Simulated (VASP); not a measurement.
The system is Mg3CdSe2O2.

```
CELL_PARAMETERS angstrom
3.97402 0.02329 -0.06268
0.02329 3.82501 0.03364
-0.15812 0.08486 9.75318
ATOMIC_POSITIONS crystal
Mg 0.00640 0.97468 0.50668
Mg 0.50557 0.46173 0.35155
Mg 0.52783 0.49308 0.63811
Cd 0.00399 0.99461 0.02044
Se 0.49380 0.00488 0.19082
Se 0.96848 0.47586 0.79994
O 0.47168 0.02022 0.56675
O 0.98306 0.55648 0.43651
```

The cell was built by a generator and needn't be a form met in nature.

| Quantity | Value |
| --- | --- |
| Program | VASP 6.6.1 |
| Task | relaxation of cell and atoms |
| Functional | PBE |
| Potentials or basis | VASP PAW PBE potentials, release 64 (Mg, Cd, Se, O) |
| Cutoff | 520 eV |
| k mesh | 5 × 5 × 2 |
| Occupations | gaussian, width 0.05 eV |
| Spin | no spin polarisation |

At the start: pressure 3.6 GPa; volume 18.53 Å³/atom.

**Question.** How do energy, volume and symmetry change on relaxing?

**Answer.** Over 19 steps the energy falls by 180.3 meV/atom and the volume is 18.54 Å³/atom (+0.1 %); space group Pm (No. 6, to 0.05 Å).

Step by step:
```
step  energy change (eV)  largest force (eV/Å)  pressure (GPa)  volume (Å³)
   1              0.0000                4.3255            3.64       148.20
   2             -1.0064                0.9916           -3.44       157.21
   3             -1.0377                1.0614           -2.86       155.24
   4             -1.2643                0.5907           -0.13       148.68
   5             -1.2890                0.6175            1.30       145.84
   6             -1.3882                0.3425            0.77       146.60
   7             -1.4049                0.3096            0.61       147.06
   8             -1.4224                0.1772           -0.34       148.91
   9             -1.4224                0.1768           -0.38       149.04
  10             -1.4291                0.1188            0.00       148.33
  11             -1.4312                0.1249            0.27       147.79
  12             -1.4366                0.0673           -0.02       148.23
  13             -1.4377                0.1323           -0.31       148.90
  14             -1.4383                0.0973           -0.20       148.65
  15             -1.4412                0.0633            0.05       148.26
  16             -1.4413                0.0569            0.08       148.17
  17             -1.4420                0.0357           -0.04       148.46
  18             -1.4420                0.0364           -0.06       148.45
  19             -1.4422                0.0230            0.01       148.33
```

Final structure:
```xyz
8
Lattice="3.8866 -0.0013 -0.0014 0.0021 3.8897 -0.0056 -0.0115 -0.0160 9.8118" Properties=species:S:1:pos:R:3 pbc="T T T"
Mg    3.8605   -0.0088    4.9153
Mg    1.9186    1.9282    3.4227
Mg    1.9153    1.9435    6.4082
Cd    3.8715    3.8619    0.0075
Se    1.9267    3.8682    1.7794
Se    3.8591    1.9018    8.0516
O     1.9186   -0.0066    5.5269
O     3.8646    1.9348    4.3053
```

The PBE cell relaxation behind this (8 atoms in its input) took 5.9 min of wall time on one MPI rank of Intel Xeon Platinum 8375C (Ice Lake). Command: `mpirun -np 1 vasp_std > vasp.out`. The host was shared, so the time is rough.

Checking the settings:

There is a warning in the output of the VASP run above:

```
You have a (more or less) 'small supercell' and for smaller cells
it is recommended to use the reciprocal-space projection scheme!
The real-space optimization is not efficient for small cells and it
is also less accurate ...
Therefore, set LREAL=.FALSE. in the INCAR file.
```

LREAL = Auto evaluates the projectors on a real-space grid. That approximation is meant to save time in large cells, and LREAL = .FALSE. avoids its error.

So the calculation was run again with this line in the INCAR, all else as before:

```
LREAL = .FALSE.
```

The warning no longer appears.

|  | first run | second run |
| --- | --- | --- |
| relaxed volume per atom (Å³) | 18.54 | 18.54 |
| relaxed length of the first cell vector (Å) | 3.887 | 3.888 |
| relaxed length of the second cell vector (Å) | 3.890 | 3.889 |

Here the values hardly move, which could only be known by checking.

Both runs used VASP 6.6.1, the later one in a build with local bug fixes. The second took 6.1 min on one core of an Intel Xeon 6975P-C, on a shared host.
